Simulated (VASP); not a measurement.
# Si3Ge: relaxation of cell and atoms with PBE

The system is Si3Ge.

```
CELL_PARAMETERS angstrom
2.78395 0.00000 0.00000
-1.39198 2.41097 0.00000
0.00000 0.00000 9.66511
ATOMIC_POSITIONS crystal
Si 0.66667 0.33333 0.25000
Si 0.66667 0.33333 0.75000
Si 0.33333 0.66667 0.50000
Ge 0.33333 0.66667 0.00000
```

```yaml
Program: VASP 6.6.1
Task: relaxation of cell and atoms
Functional: PBE
Potentials_or_basis: VASP PAW PBE potentials, release 64 (Si, Ge_d)
Cutoff: 500 eV
k_mesh: 6 × 6 × 2
Occupations: gaussian, width 0.1 eV
Spin: no spin polarisation
Dipole_correction: no
Further_INCAR_settings: ALGO = Normal; EDIFF = 1e-07; IBRION = 2; EDIFFG = -0.04; NSW = 90; ISIF = 3
```

```json
{
  "Relaxed volume": "15.86 Å³/atom",
  "Relaxed cell": "a = 2.826 Å, b = 2.826 Å, c = 9.170 Å, α = 90.00°, β = 90.00°, γ = 120.00°",
  "Space group after relaxing (to 0.05 Å)": "P-6m2 (No. 187)",
  "Energy gained by relaxing": "71.0 meV/atom",
  "Ionic steps": "13",
  "Pressure after relaxing": "0.0 GPa"
}
```

Step by step:
```
step  energy change (eV)  largest force (eV/Å)  pressure (GPa)  volume (Å³)
   1              0.0000                0.4892           -0.77        64.87
   2             -0.1686                0.4961           -0.86        64.07
   3             -0.1614                0.4225            0.59        63.00
   4             -0.2131                0.4817           -0.60        63.57
   5             -0.2385                0.3578            0.31        62.86
   6             -0.2540                0.1504            1.98        61.76
   7             -0.2712                0.1497            0.74        62.65
   8             -0.2803                0.1376           -0.22        63.56
   9             -0.2806                0.0959           -0.65        63.98
  10             -0.2808                0.1142           -0.48        63.80
  11             -0.2835                0.0227           -0.39        63.79
  12             -0.2836                0.0029           -0.37        63.79
  13             -0.2840                0.0017            0.03        63.44
```

Final structure:
```
Si Ge
1.0
     2.82647    0.00000    0.00000
    -1.41324    2.44780    0.00000
     0.00000    0.00000    9.16981
Si Ge
3 1
Cartesian
  1.4132 0.8159 2.4794
  1.4132 0.8159 6.6904
  0.0000 1.6319 4.5849
  0.0000 1.6319 0.0000
```

Levels at points of the mesh, in eV from the Fermi level:
```csv
k point,band 11,band 12,band 13,band 14,band 15,band 16
"(0.00, 0.00, 0.00)",1.10,1.43,6.88,6.88,8.28,8.28
"(0.50, 0.00, 0.00)",-5.79,-1.80,-1.63,-1.49,0.35,2.42
"(0.00, 0.00, 0.50)",-2.92,5.74,6.89,6.94,6.94,7.95
"(0.50, 0.00, 0.50)",-4.25,-4.03,-3.20,1.42,2.36,2.53
```

It took 2.6 min on 1 thread of Intel(R) Xeon(R) Platinum 8375C CPU @ 2.90GHz (Ice Lake) (shared host), peak memory 0.17 GiB.

Caveat: the k points lie up to 0.43 Å⁻¹ apart in the final cell; the bands computed are all filled at some k points, so no gap is given.

Follow-up:

There is a warning in the output of the VASP run above:

```
Your highest band is occupied at some k-points! Unless you are
performing a calculation for an insulator or semiconductor, without
unoccupied bands, you have included TOO FEW BANDS!! Please increase
the parameter NBANDS in file INCAR to ensure that the highest band
is unoccupied at all k-points. It is always recommended to include
a few unoccupied bands to accelerate the convergence of
molecular-dynamics runs (even for insulators or semiconductors),
since the presence of unoccupied bands improves wavefunction
prediction and helps to suppress 'band-crossings'.
```

With 17 bands the highest one wasn't always empty. A run without an empty band can't tell whether further states should be occupied, and if they should, its results are off.

The run was repeated with this line in the INCAR, and nothing else changed:

```
NBANDS = 24
```

The warning no longer appears.

|  | first run | second run |
| --- | --- | --- |
| relaxed volume per atom (Å³) | 15.86 | 15.89 |
| relaxed length of the first cell vector (Å) | 2.826 | 2.829 |
| relaxed length of the third cell vector (Å) | 9.170 | 9.175 |

Here the values hardly move, which could only be known by checking.

Both runs used VASP 6.6.1, the later one in a build with local bug fixes. The second took 69 s on one core of an Intel Xeon 6975P-C, on a shared host.

The calculation was launched with:

```sh
cat potpaw_PBE.64/Si/POTCAR potpaw_PBE.64/Ge_d/POTCAR > POTCAR
mpirun -np 1 vasp_std > vasp.out
```
